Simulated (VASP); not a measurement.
Crystal: HfZrS3.

```
Zr Hf S
1.0
     4.74801    0.00000    0.00000
     0.00000    4.74801    0.00000
     0.00000    0.00000    4.74801
Zr Hf S
1 1 3
Direct
  0.50000 0.50000 0.50000
  0.00000 0.00000 0.00000
  0.50000 0.00000 0.00000
  0.00000 0.50000 0.00000
  0.00000 0.00000 0.50000
```

The cell was built from a structure type or drawn by symmetry, and may not be a known phase.

* Program: VASP 6.6.1
* Task: relaxation of cell and atoms
* Functional: PBE
* Potentials or basis: VASP PAW PBE potentials, release 64 (Zr_sv, Hf_pv, S)
* Cutoff: 600 eV
* k mesh: 4 × 4 × 4
* Occupations: gaussian, width 0.1 eV
* Spin: no spin polarisation

At the start: pressure 4.7 GPa; volume 21.41 Å³/atom.

Question: Where does the relaxation end?

Answer: Over 3 steps the energy falls by 15.1 meV/atom and the volume is 22.48 Å³/atom (+5.0 %); space group Pm-3m (No. 221, to 0.1 Å) before and after.

Step by step:
| step | energy change (eV) | largest force (eV/Å) | pressure (GPa) | volume (Å³) |
| --- | --- | --- | --- | --- |
| 1 | 0.0000 | 0.0000 | 4.74 | 107.04 |
| 2 | -0.0234 | 0.0000 | -3.35 | 117.14 |
| 3 | -0.0754 | 0.0000 | -0.02 | 112.38 |

Final structure:
```
CELL_PARAMETERS angstrom
4.82580 0.00000 0.00000
0.00000 4.82580 0.00000
0.00000 0.00000 4.82580
ATOMIC_POSITIONS crystal
Zr 0.50000 0.50000 0.50000
Hf 0.00000 0.00000 0.00000
S 0.50000 0.00000 0.00000
S 0.00000 0.50000 0.00000
S 0.00000 0.00000 0.50000
```

Caveat: the highest band isn't always empty, so the run may have too few bands.

Time and hardware: the PBE cell relaxation behind this (5 atoms in its input) took 2 min (wall time) on one MPI rank of Intel Xeon 8259CL. Launch command: `mpirun -np 1 vasp_std > vasp.out`. The host was shared, so the time is rough.

Checking the settings:

The output of the VASP run above holds a warning:

```
Your highest band is occupied at some k-points! Unless you are
performing a calculation for an insulator or semiconductor, without
unoccupied bands, you have included TOO FEW BANDS!! Please increase
the parameter NBANDS in file INCAR to ensure that the highest band
is unoccupied at all k-points. It is always recommended to include
a few unoccupied bands to accelerate the convergence of
molecular-dynamics runs (even for insulators or semiconductors),
since the presence of unoccupied bands improves wavefunction
prediction and helps to suppress 'band-crossings'.
```

With 24 bands the highest one wasn't always empty. A run without an empty band can't tell whether further states should be occupied, and if they should, its results are off.

So the calculation was run again with this line in the INCAR, and nothing else changed:

```
NBANDS = 34
```

The warning no longer appears.

|  | first run | second run |
| --- | --- | --- |
| relaxed volume per atom (Å³) | 22.48 | 22.49 |
| relaxed length of the first cell vector (Å) | 4.826 | 4.827 |

Here the values hardly move, which could only be known by checking. The table's cell vectors are those of the input file, which needn't be the axes named or drawn above.

Both runs used VASP 6.6.1, the later one in a build with local bug fixes. The second took 60 s on one core of an Intel Xeon 6975P-C, on a shared host.
